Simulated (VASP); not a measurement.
## MgTe: G0W0 quasiparticle levels with PBE

Crystal: MgTe.

```
CELL_PARAMETERS angstrom
0.00000 2.97240 2.97240
2.97240 0.00000 2.97240
2.97240 2.97240 0.00000
ATOMIC_POSITIONS crystal
Te 0.50000 0.50000 0.50000
Mg 0.00000 0.00000 0.00000
```

The cell comes from a database or a generator and needn't be the stable form of this composition.

```yaml
Program: VASP 6.6.1
Task: G0W0 quasiparticle levels
Functional: PBE
Potentials_or_basis: VASP PAW PBE potentials, release 64 (Te_GW, Mg_GW)
Cutoff: 450 eV
k_mesh: 4 × 4 × 4
Occupations: gaussian, width 0.01 eV
Spin: no spin polarisation
GW_scheme: G0W0
GW_iterations: 1
Cutoff_of_the_response_function: 240
Frequency_points: 50
Empty_bands: 443
Further_INCAR_settings: ALGO = EVGW0; EDIFF = 1e-08; NBANDS = 447
```

```
Band gap on the k mesh, mean-field level : 0.39 eV, indirect (least direct gap 2.17 eV)
Quasiparticle gap                        : 1.37 eV
Least direct quasiparticle gap           : 3.24 eV
```

Mean-field levels at points of the mesh, in eV from the valence-band top:
```tsv
k point	band 1	band 2	band 3	band 4	band 5	band 6	band 7	band 8
(0.00, 0.00, 0.00)	-11.42	0.00	0.00	0.00	2.17	6.00	6.00	6.00
(0.50, 0.00, 0.00)	-10.28	-4.87	-0.51	-0.51	3.17	4.41	4.41	6.04
(0.50, 0.50, 0.00)	-9.93	-4.10	-1.83	-1.83	0.39	3.07	10.01	10.01
```

It took 3.9 min on 1 thread of Intel(R) Xeon(R) 6975P-C (Granite Rapids), on a shared host, peak memory 1 GiB.

Caveat: the k mesh is coarse (spacing up to 0.46 Å⁻¹), so the values aren't converged; screening cutoff and mesh are small and nothing is extrapolated, so the quasiparticle values aren't converged; spin-orbit coupling is left out, which moves the levels of the heavy elements. A k mesh can miss the band edges.

Follow-up:

The output of the VASP run above holds a warning:

```
Automatic setting of frequency mesh for GW failed. Frequency mesh
properly not suitable for determining QP energies. Consider
increasing number of kpoints.
```

The frequency grid, with NOMEGA = 50 and OMEGAMAX left to VASP, is too coarse for a Kohn–Sham gap of 0.39 eV. The warning speaks of k-points, but it appears when OMEGAMAX/NOMEGA is more than about half the Kohn–Sham gap, and a denser frequency grid ends it on the same k mesh.

The run was repeated with these lines in the INCAR, and nothing else changed:

```
NOMEGA = 176
OMEGAMAX = 30
```

The warning no longer appears. A third run, with NOMEGA = 272, tests whether that is enough.

|  | first run | second run | third run |
| --- | --- | --- | --- |
| quasiparticle gap (eV) | 1.37 | 1.33 | 1.32 |
| least direct quasiparticle gap (eV) | 3.24 | 3.20 | 3.19 |

Here the coarse grid did little harm: the three values of the gap lie within 0.05 eV, and those of the direct gap within 0.05 eV. That could only be known by checking. The k mesh, the bands and the response cutoff are unchanged, so this says nothing about their convergence.

All runs used VASP 6.6.1, the later ones in a build with local bug fixes that don't change this comparison. The second took 6.2 min on one core of an Intel Xeon 6975P-C, on a shared host.

The run was started with:

```sh
cat potpaw_PBE.64/Te_GW/POTCAR potpaw_PBE.64/Mg_GW/POTCAR > POTCAR
cp INCAR.step1 INCAR
mpirun -np 1 vasp_std > vasp.out
cp INCAR.step2 INCAR
mpirun -np 1 vasp_std > vasp.out
cp INCAR.step3 INCAR
mpirun -np 1 vasp_std > vasp.out
```
